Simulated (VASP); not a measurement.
# A vacancy on the Sn site in SnPHO3, part 8 of 17

How easily does a vacancy on the Sn site form in SnPHO3? The host is relaxed first, then a supercell is run with and without the defect. The start is a cell from a database of measured crystal structures.

VASP 6.6.1, plane waves and PAW; the level of theory is named at each step.

So far. Step 6 (Reference Sn): The run ended after 7 ionic steps, 0.003 eV below its first step, once forces and stress met EDIFFG = -0.02. Step 6 (Reference Sn): Energy at zero smearing: -8.49029 eV.

### 10. Going on with the relaxation

Level of this step: PBEsol, spin-polarised, with small moments to start from; plane waves and PAW (Sn, P, O, H) (VASP).

This cell carries charge +1, set by NELECT and balanced by a uniform background.

File INCAR:

```
SYSTEM = Sn3P4H4O12
PREC = Normal
ENCUT = 400
EDIFF = 1E-05
NELM = 120
ISMEAR = 0
SIGMA = 0.05
LREAL = Auto
ALGO = Fast
GGA = PS
NELECT = 107
NBANDS = 90
ISPIN = 2
MAGMOM = 0 0 0 0 0 0 0 0.6 0 0.6 0 0 0 0.6 0 0 0.6 0 0 0 0 0 0
LORBIT = 11
LWAVE = True
LCHARG = .FALSE.
NCORE = 4
LASPH = .TRUE.
IBRION = 2
NSW = 50
ISIF = 2
EDIFFG = -0.03
POTIM = 0.25
MAXMIX = 40
ISYM = 0
```

File POSCAR:

```
Sn3P4H4O12
1.0
    3.5198677283     -6.0019108099     -0.0608272727
    3.5198677283      6.0019108099     -0.0608272727
   -4.9286754234      0.0000000000      8.0123231586
Sn P O H
3 4 12 4
Direct
    0.9759446417      0.2590058825      0.7851929599
    0.3173908567      0.9771456068      0.0446875003
    0.2743696841      0.8914548795      0.5204691294
    0.3470671459      0.6492027512      0.2145553282
    0.3694543802      0.6024601938      0.7042104440
    0.6677108670      0.4112323825      0.4634144338
    0.5990182966      0.3333054917      0.9044779802
    0.1730071963      0.6770060584      0.2850375188
    0.2488121225      0.6419078014      0.8193430530
    0.6050489537      0.1985237988      0.0088739137
    0.6159180703      0.2121013318      0.5266994674
    0.4845706960      0.8667344308      0.1774264198
    0.4811040100      0.8248422562      0.6605634622
    0.9440350581      0.5997948616      0.5046209826
    0.8384133327      0.4594667691      0.8901811160
    0.1954124736      0.3929710051      0.0613905756
    0.1955838614      0.3462511112      0.5545361153
    0.4799736307      0.2855202112      0.2760839093
    0.3485128392      0.1493045707      0.7303261988
    0.5422265019      0.6904935846      0.3461763807
    0.5974545744      0.6632367815      0.8136264716
    0.5762630801      0.5180043386      0.9831915458
    0.6155130873      0.5641547209      0.5484707639
```

File KPOINTS:

```
Automatic mesh
0
Gamma
2 2 2
0 0 0
```

The projector-augmented-wave data sets are Sn, P, O and H (PBE family, release 64).

Command:

```sh
$ mpirun -np 4 vasp_std
```

What it wrote:

```text
[... set-up lines as in an earlier step ...]
 entering main loop
       N       E                     dE             d eps       ncg     rms          rms(c)
DAV:   1     0.532312283321E+03    0.53231E+03   -0.43540E+04  2888   0.857E+02
DAV:   2    -0.114647014855E+03   -0.64696E+03   -0.61932E+03  3614   0.232E+02
DAV:   3    -0.162263495054E+03   -0.47616E+02   -0.47046E+02  3552   0.645E+01
DAV:   4    -0.162869715158E+03   -0.60622E+00   -0.60449E+00  3592   0.783E+00
DAV:   5    -0.162879333672E+03   -0.96185E-02   -0.96140E-02  3496   0.928E-01BRMIX: very serious problems
 the old and the new charge density differ
 old charge density:   108.00000 new  107.00000
    0.395E+01
RMM:   6    -0.146923684579E+03    0.15956E+02   -0.40294E+01  2880   0.169E+01    0.172E+01
RMM:   7    -0.146663492558E+03    0.26019E+00   -0.33241E+00  2880   0.489E+00    0.845E+00
RMM:   8    -0.146454402040E+03    0.20909E+00   -0.78177E-01  2880   0.279E+00    0.154E+00
RMM:   9    -0.146482165796E+03   -0.27764E-01   -0.12769E-01  2880   0.107E+00    0.582E-01
[...]
RMM:  14    -0.146491402089E+03   -0.46762E-04   -0.25222E-04  2838   0.408E-02    0.179E-02
RMM:  15    -0.146491413248E+03   -0.11159E-04   -0.75336E-05  2575   0.218E-02    0.999E-03
RMM:  16    -0.146491419449E+03   -0.62015E-05   -0.18940E-05  2250   0.117E-02
   1 F= -.14649142E+03 E0= -.14649142E+03  d E =-.146491E+03  mag=     0.9998
[... from here on, the cycles between the ionic steps are left out ...]
   2 F= -.14650245E+03 E0= -.14650245E+03  d E =-.110297E-01  mag=     1.0003
   5 F= -.14650770E+03 E0= -.14650770E+03  d E =-.524749E-02  mag=     1.0001
   9 F= -.14652451E+03 E0= -.14652451E+03  d E =-.930275E-02  mag=     0.9999
  13 F= -.14653331E+03 E0= -.14653331E+03  d E =-.786314E-02  mag=     1.0000
  17 F= -.14654550E+03 E0= -.14654550E+03  d E =-.121923E-01  mag=     0.9999
  21 F= -.14655920E+03 E0= -.14655920E+03  d E =-.683586E-02  mag=     1.0000
  25 F= -.14656784E+03 E0= -.14656784E+03  d E =-.451877E-02  mag=     1.0000
  29 F= -.14657153E+03 E0= -.14657153E+03  d E =-.290450E-02  mag=     1.0000
  33 F= -.14657826E+03 E0= -.14657826E+03  d E =-.321096E-02  mag=     1.0000
  37 F= -.14658228E+03 E0= -.14658228E+03  d E =-.401784E-02  mag=     1.0000
  41 F= -.14658947E+03 E0= -.14658947E+03  d E =-.421475E-02  mag=     1.0000
  45 F= -.14659257E+03 E0= -.14659257E+03  d E =-.287008E-02  mag=     1.0000
  49 F= -.14659683E+03 E0= -.14659683E+03  d E =-.208555E-02  mag=     1.0000
  50 F= -.14659684E+03 E0= -.14659684E+03  d E =-.209216E-02  mag=     1.0000
[...]
opt :   1.1821  next Energy=  -146.596851 (dE=-0.211E-02)
 writing wavefunctions
```

Wall time 10 min (4 MPI ranks of Intel Xeon 6975P-C (Granite Rapids), shared host); peak memory 0.78 GiB.

Parts of OUTCAR (step 10):

```text
 ion  position               nearest neighbor table
   1  0.976  0.259  0.785-  15 2.21   9 2.25  16 2.25  11 2.78  13 2.84   5 3.09   7 3.32
   2  0.317  0.977  0.045-  12 2.03  10 2.03  18 2.09   9 2.41   4 3.17   7 3.19
   3  0.274  0.891  0.520-   8 1.99  13 1.99  19 2.00  14 2.13  11 2.30   5 3.17   7 3.21   4 3.22

 spin component 1
 k-point     1 :       0.0000    0.0000    0.0000
  band No.  band energies     occupation
    ...
     50      -0.2823      1.00000
     51      -0.2112      1.00000
     52       0.0994      1.00000
     53       0.5831      1.00000
     54       1.0257      1.00000
     55       2.1981      0.00000
     56       5.3905      0.00000
     57       5.8814      0.00000
     58       6.2854      0.00000
     59       6.4200      0.00000
    ...

 k-point     2 :       0.5000    0.0000    0.0000
  band No.  band energies     occupation
    ...
     50      -0.2424      1.00000
     51      -0.1801      1.00000
     52       0.0695      1.00000
     53       0.6955      1.00000
     54       1.1266      1.00000
     55       2.6801      0.00000
     56       5.4114      0.00000
     57       5.6899      0.00000
     58       5.8180      0.00000
     59       6.3651      0.00000
    ...

  Total      -25.2278965    -12.9224477    -16.0423207     -0.1762726     -3.1335229     -0.0367026
  in kB     -120.6781559    -61.8147913    -76.7387673     -0.8432036    -14.9892703     -0.1755678
  external PRESSURE =     -86.4105715 kB  Pullay stress =       0.0000000 kB

 POSITION                                       TOTAL-FORCE (eV/Angst)
 -----------------------------------------------------------------------------------
      0.51784     -4.28392      6.16955        -0.009266     -0.001333     -0.007102
      4.43577      3.74853      0.28039        -0.026539     -0.061233      0.032893
      1.53381      3.78233      4.10509        -0.011088     -0.071311      0.012746
      2.35446      1.88249      1.66491         0.064063     -0.020435      0.022687
      0.00029      1.37850      5.58403        -0.017784      0.014094     -0.025627
      1.50354     -1.51815      3.61027         0.029438      0.004072     -0.002905
     -1.12447     -1.63033      7.21682         0.005758     -0.021762      0.054283
      1.61394      3.19283      2.19678        -0.026361     -0.009532     -0.016230
     -0.83132      2.30119      6.57910         0.003383     -0.007610      0.026649
      2.90960     -2.57235      0.03780        -0.009787     -0.009609      0.007541
      0.29105     -2.35289      4.16664        -0.045369     -0.020808     -0.000189
      3.86205      2.17594      1.44103        -0.013944      0.075752     -0.069336
      1.34217      2.06929      5.12207         0.021517      0.094183     -0.042308
      2.92968     -2.03990      3.98110         0.039119     -0.008567      0.032365
[...]
-----------------------------------------------------------------------------------
    total drift:                               -0.008749      0.016572      0.001827

  FREE ENERGIE OF THE ION-ELECTRON SYSTEM (eV)
  ---------------------------------------------------
  free  energy   TOTEN  =      -146.5968376986 eV

  energy  without entropy=     -146.5968376986  energy(sigma->0) =     -146.59683770

 magnetization (x)
# of ion       s       p       d       tot
------------------------------------------
    1        0.004   0.000   0.000   0.005
    2        0.267   0.186   0.006   0.459
    3        0.000  -0.000   0.000  -0.000
    4       -0.000  -0.001   0.000  -0.001
    5        0.000   0.003   0.000   0.003
    6        0.001   0.006   0.000   0.007
    7        0.000   0.000   0.000   0.001
    8        0.000   0.003   0.000   0.003
    9        0.008   0.061   0.000   0.069
   10        0.002   0.069   0.000   0.071
   11        0.000   0.003   0.000   0.003
   12        0.001   0.059   0.000   0.060
   13        0.000   0.000   0.000   0.000
[...]
--------------------------------------------------
tot          0.309   0.512   0.006   0.827

[... 5 parts as in an earlier step ...]

[... 15 further parts left out ...]
[key lines of the parts left out:]
E-fermi :   1.4101
```

CONTCAR:

```
Sn3P4H4O12
   1.00000000000000
     3.5198677282999999   -6.0019108099000000   -0.0608272727000000
     3.5198677282999999    6.0019108099000000   -0.0608272727000000
    -4.9286754233999996    0.0000000000000000    8.0123231585999992
  Sn              P               O               H
     3     4    12     4
Direct
     0.9761217991393266    0.2623631926994078    0.7794099685254464
     0.3493604303019316    0.9739167696059878    0.0450404596595957
     0.2676855361404030    0.8978738945774468    0.5211961531028831
     0.3282665903141652    0.6419152438646845    0.2151586708121072
     0.3783823555626584    0.6080590250636029    0.7044187377850156
     0.6612030699011465    0.4082586012189647    0.4587085489414341
     0.6117561619407496    0.3401202359603751    0.9079413987498922
     0.1597595146656204    0.6917282887173850    0.2806397738000606
     0.2700003515510014    0.6534101695254744    0.8281334302054775
     0.6353843970607607    0.2067964503472114    0.0111115630422615
     0.6057949959447264    0.2137713729239290    0.5262504516685077
     0.5005014067219545    0.8630427027022090    0.1902027772165482
     0.4726979954090604    0.8174698959063231    0.6490683740493211
     0.9421815602955704    0.6023068036244708    0.5085972853249699
     0.8388278255481361    0.4679495717020628    0.8810492744751901
     0.1678357443454691    0.3898094393406130    0.0569885651455795
     0.1943705653516286    0.3418901314717553    0.5658240221356794
     0.4864252072080682    0.2803536844535842    0.2684676120314639
     0.3498090038271771    0.1485731573798973    0.7406494742735573
     0.4956825863838500    0.6523380764599701    0.3468503420943195
     0.6141081896068113    0.6741131279655056    0.8082554704907298
     0.5884225066634193    0.5224743134526499    0.9931669628405375
     0.5982275665163495    0.5555866709364941    0.5364263539294259
```

Step by step (22 of 50):

| step | energy less that of the first step (eV) | largest force (eV/Å) |
| --- | --- | --- |
| 1 | 0.0000 | 0.3910 |
| 3 | -0.0110 | 0.2645 |
| 6 | -0.0212 | 0.1629 |
| 8 | -0.0270 | 0.3306 |
| 10 | -0.0284 | 0.7075 |
| 13 | -0.0419 | 0.2533 |
| 15 | -0.0523 | 0.1518 |
| 17 | -0.0541 | 0.2489 |
| 20 | -0.0667 | 0.1300 |
| 22 | -0.0716 | 0.1211 |
| 24 | -0.0747 | 0.1476 |
| 27 | -0.0772 | 0.2452 |
| 29 | -0.0801 | 0.2139 |
| 31 | -0.0836 | 0.2181 |
| 34 | -0.0888 | 0.1576 |
| 36 | -0.0904 | 0.2029 |
| 38 | -0.0937 | 0.1068 |
| 41 | -0.0981 | 0.1152 |
| 43 | -0.0983 | 0.1656 |
| 45 | -0.1011 | 0.1678 |
| 48 | -0.1047 | 0.1479 |
| 50 | -0.1054 | 0.1055 |

The atoms that moved most (Å):

| atom | dx | dy | dz | length |
| --- | --- | --- | --- | --- |
| H20 | -0.301 | 0.050 | 0.011 | 0.306 |
| Sn2 | 0.099 | -0.211 | 0.001 | 0.233 |
| O10 | 0.125 | -0.132 | 0.016 | 0.183 |
| O8 | 0.027 | 0.168 | -0.035 | 0.174 |
| O16 | -0.086 | 0.147 | -0.033 | 0.173 |
| O12 | -0.020 | -0.118 | 0.102 | 0.157 |
| H21 | 0.123 | -0.035 | -0.045 | 0.136 |
| O17 | -0.075 | -0.019 | 0.091 | 0.119 |

The relaxed structure:

```xyz
23
Lattice="3.5199 -6.0019 -0.0608 3.5199 6.0019 -0.0608 -4.9287 0.0000 8.0123" Properties=species:S:1:pos:R:3 pbc="T T T"
Sn    0.5178   -4.2839    6.1696
Sn    4.4358    3.7485    0.2804
Sn    1.5338    3.7823    4.1051
P     2.3545    1.8825    1.6649
P     0.0003    1.3785    5.5840
P     1.5035   -1.5182    3.6103
P    -1.1245   -1.6303    7.2168
O     1.6139    3.1928    2.1968
O    -0.8313    2.3012    6.5791
O     2.9096   -2.5723    0.0378
O     0.2910   -2.3529    4.1666
O     3.8620    2.1759    1.4410
O     1.3422    2.0693    5.1221
O     2.9297   -2.0399    3.9811
O     0.2573   -2.2260    6.9798
O     1.6820    1.3323    0.4227
O    -0.9012    0.8854    4.5009
O     1.3758   -1.2368    2.1044
O    -1.8962   -1.2078    5.9040
H     2.3314    0.9402    2.7092
H     0.5507    0.3601    6.3976
H    -0.9848   -0.3958    7.8900
H     1.4174   -0.2559    4.2278
```

The run used up its steps with a largest force of 0.11 eV/Å at its last finished step, short of the threshold. The session uses it under a looser, picked bar, without proof that a minimum is near.

### Finishing the relaxation

The relaxation in step 10 stopped after 50 ionic steps without meeting its force threshold of 0.03 eV/Å, because NSW = 50 allowed no more. The sign is a missing line: its log doesn't end with «reached required accuracy». So its last structure isn't yet a minimum, and its CONTCAR becomes the POSCAR of a further run.

The first run and the new tries:

| run | outcome | wall time |
| --- | --- | --- |
| first run | not converged after 50 ionic steps | 10 min |
| a restart from CONTCAR | converged after 60 ionic steps | 14 min |

The first run was on 4 MPI ranks of Intel Xeon 6975P-C (Granite Rapids), shared host. The rerun used another build of VASP 6.6.1, on 8 MPI ranks of AMD EPYC (Zen 3) in a virtual machine, shared host. The input that worked differs from the first in these lines:

```diff
-NSW = 50
+NSW = 200
+KPAR = 2
```

KPAR shares the k points among the ranks. Started by `mpirun -np 8 vasp_std`, it ends with:

```text
DAV:   1    -0.146610807075E+03   -0.36625E-04   -0.38249E-02  2892   0.662E-01    0.612E-02
RMM:   2    -0.146610870001E+03   -0.62926E-04   -0.77268E-04  2880   0.907E-02    0.252E-02
RMM:   3    -0.146610870302E+03   -0.30121E-06   -0.59687E-05  2790   0.282E-02
  60 F= -.14661087E+03 E0= -.14661087E+03  d E =-.105286E-03  mag=     1.0000
 trial-energy change:   -0.000105  1 .order   -0.000103   -0.000154   -0.000051
 step:   1.5920(harm=  1.5920)  dis= 0.00163  next Energy=  -146.610880 (dE=-0.115E-03)
 reached required accuracy - stopping structural energy minimisation
 writing wavefunctions
```

Among its results: energy -146.6109 eV; gap 0.477 eV; pressure -8.94 GPa; moment of the cell 1.000 μB. The further steps changed the free energy by -14.0 meV for the cell. Wherever the unfinished run's energy is used above, it is off by that much.

(Continued in part 9 of 17.)

[Lines on the potential files, build, host, timing and source positions are cut from VASP's logs without a mark.]

[Logs are printed without paths, hosts, clocks, repeated set-up lines and the standing remarks that a program may print on its own settings, such as how far it seeks lower states.]

[Hosts, paths, dates, database ids (printed as entryN), source tags and the programs' standing remarks are cut or masked in the printed files.]

[In band tables of VASP the shares of atoms and orbitals are scaled to a sum of 1 inside the atoms' spheres.]

[Runs that stopped without an error message from VASP are left out.]
